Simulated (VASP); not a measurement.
# Band-edge properties of BaTe (Pm-3m)

The runs below take BaTe at its given cell and follow the band edges through several levels. The start is a computed cell from the Materials Project.

Program: VASP 6.6.1. Level of theory: LDA; plane waves and PAW (Ba_sv, Te), in the first sound run; inputs show where later runs differ. Results are calculated unless marked as measured.

This is a report of a sequence of runs, with most program output left out.

### 1. The structure

Symmetry: Pm-3m, No. 221, cubic system. The conventional cell has a = 4.262 Å, b = 4.262 Å, c = 4.262 Å, α = 90.00°, β = 90.00°, γ = 90.00°. Nearest to Ba lie 8 Te at 3.69 Å. Nearest to Te lie 8 Ba at 3.69 Å. Farther neighbours and most contacts between anions are not listed.

### 2. Relaxation of the atoms

The cell is kept as given; the atoms are relaxed first, so that no residual force shifts the band edges.

The input, INCAR:

```
SYSTEM = BaTe
PREC = Accurate
ENCUT = 400
EDIFF = 1E-06
NELM = 100
ISMEAR = 0
SIGMA = 0.02
LREAL = .FALSE.
ALGO = Normal
GGA = CA
NBANDS = 14
LORBIT = 11
LWAVE = .FALSE.
LCHARG = .FALSE.
KPAR = 4
IBRION = 2
NSW = 40
ISIF = 2
EDIFFG = -0.005
```

The input, POSCAR:

```
BaTe
1.0
    4.2624660000      0.0000000000      0.0000000000
    0.0000000000      4.2624660000      0.0000000000
    0.0000000000      0.0000000000      4.2624660000
Ba Te
1 1
Direct
    0.0000000000      0.0000000000      0.0000000000
    0.5000000000      0.5000000000      0.5000000000
```

The input, KPOINTS:

```
Automatic mesh
0
Gamma
6 6 6
0 0 0
```

Potentials, in the order of the species: Ba_sv and Te (LDA family, release 64).

Launch:

```bash
$ mpirun -np 4 vasp_std
```

Elapsed: 6.2 s, on 4 MPI ranks of Intel Xeon Platinum 8488C (Sapphire Rapids), shared host; peak memory 0.57 GiB; 22 s of CPU time.

The gap is read at the computed k points alone, so it is an upper bound if they miss the band edges. Harder data sets than Ba_sv exist (the GW ones), and pressures, volumes and forces can shift noticeably with them. The run keeps the 48 symmetry operations of its start, so it cannot find a distortion of lower symmetry.

The forces vanish from the start, and no atom moves.

Numbers from this step:

```yaml
scf_cycles: 13
electrons: 16
bands: 14
irreducible_k_points: 20
symmetry_operations: 48
free_energy_toten: -9.311 eV
fermi_energy: 3.767 eV
pressure: -2.847 GPa
metallic: no
valence_top_at_k: 0.5, 0.5, 0
conduction_bottom_at_k: 0, 0, 0
least_direct_gap_at_k: 0.5, 0.5, 0
gap_on_the_k_mesh: 0.6615 eV
least_direct_gap_on_the_k_mesh: 0.8373 eV
```

### 3. Bands on a dense mesh

A dense even mesh and a path are solved together, since either alone can miss a band edge.

INCAR: that of step 2 with these lines changed.

```diff
@@ -10,3 +10,3 @@
 GGA = CA
-NBANDS = 14
+NBANDS = 20
 LORBIT = 11
@@ -15,5 +15,2 @@
 KPAR = 4
-IBRION = 2
-NSW = 40
 ISIF = 2
-EDIFFG = -0.005
```

POSCAR is that of step 2.

The input, KPOINTS:

```
Automatic mesh
0
Gamma
10 10 10
0 0 0
```

The input, KPOINTS_OPT:

```
Line mode
24
Line-mode
Reciprocal
  0.00000000   0.00000000   0.00000000 GAMMA
  0.00000000   0.50000000   0.00000000 X

  0.00000000   0.50000000   0.00000000 X
  0.50000000   0.50000000   0.00000000 M

  0.50000000   0.50000000   0.00000000 M
  0.00000000   0.00000000   0.00000000 GAMMA

  0.00000000   0.00000000   0.00000000 GAMMA
  0.50000000   0.50000000   0.50000000 R

  0.50000000   0.50000000   0.50000000 R
  0.00000000   0.50000000   0.00000000 X

  0.50000000   0.50000000   0.00000000 M
  0.50000000   0.50000000   0.50000000 R
```

Launch:

```bash
$ mpirun -np 4 vasp_std
```

It took 39 s on 4 MPI ranks; peak memory 0.84 GiB.

Numbers from this step:

- SCF cycles: 12
- bands: 20
- irreducible k-points: 56
- free energy (TOTEN): -9.316 eV
- Fermi energy: 3.725 eV
- pressure: -2.869 GPa
- least gap on mesh and path: 0.6673 eV
- least direct gap on mesh and path: 0.8431 eV

The electronic bands at the labelled points (eV, zero at the valence-band top; v1 is the highest filled band, c1 the lowest empty one):

```
          point     v3     v2     v1    c1    c2    c3    c4
              Γ  -0.38  -0.38  -0.38  0.67  0.67  2.14  4.49
0.48 of the way  -2.22  -0.62  -0.62  0.96  2.13  3.89  4.66
              X  -3.42  -0.88  -0.88  1.44  4.81  4.82  4.83
0.48 of the way  -2.87  -1.52  -0.55  1.61  3.28  3.63  4.15
              M  -2.04  -2.04   0.00  0.84  2.43  2.85  2.85
0.48 of the way  -2.35  -1.59  -0.55  1.68  2.94  3.32  3.47
              Γ  -0.38  -0.38  -0.38  0.67  0.67  2.14  4.49
0.48 of the way  -1.80  -1.76  -1.76  2.52  2.52  3.52  4.66
              R  -2.91  -2.91  -2.91  4.65  4.65  4.65  6.21
0.48 of the way  -2.61  -2.17  -1.30  2.43  2.61  3.02  5.52
              X  -3.42  -0.88  -0.88  1.44  4.81  4.82  4.83
      jump to M  -2.04  -2.04   0.00  0.84  2.43  2.85  2.85
0.48 of the way  -2.48  -2.48  -1.76  2.06  3.53  3.53  4.64
              R  -2.91  -2.91  -2.91  4.65  4.65  4.65  6.21
```

Of the projections kept (Ba, Te), the largest for each band there; the rest of the weight can lie on other orbitals:

```
point       v3       v2       v1       c1       c2       c3       c4
    Γ  Te 0.95  Te 0.95  Te 0.95  Ba 0.95  Ba 0.95  Ba 0.50  Ba 0.96
    X  Te 0.79  Te 0.81  Te 0.81  Ba 1.00  Te 1.00  Ba 0.76  Te 0.55
    M  Te 0.85  Te 0.85  Te 1.00  Ba 0.93  Ba 0.76  Ba 0.93  Ba 0.93
    Γ  Te 0.95  Te 0.95  Te 0.95  Ba 0.95  Ba 0.95  Ba 0.50  Ba 0.96
    R  Te 0.76  Te 0.76  Te 0.76  Ba 0.67  Ba 0.67  Ba 0.67  Ba 0.69
    X  Te 0.79  Te 0.81  Te 0.81  Ba 1.00  Te 1.00  Ba 0.76  Te 0.55
```

At this level the gap is 0.67 eV. At -2.9 GPa the cell is away from the equilibrium volume of this level: left free, it would shrink.

(Continued.)

[Lines on the potential files, build, host, timing and source positions are cut from VASP's logs without a mark.]

[Logs are printed without paths, hosts, clocks, repeated set-up lines and the standing remarks that a program may print on its own settings, such as how far it seeks lower states.]

[Hosts, paths, dates, database ids (printed as entryN), source tags and the programs' standing remarks are cut or masked in the printed files.]

[In band tables of VASP the shares of atoms and orbitals are scaled to a sum of 1 inside the atoms' spheres.]
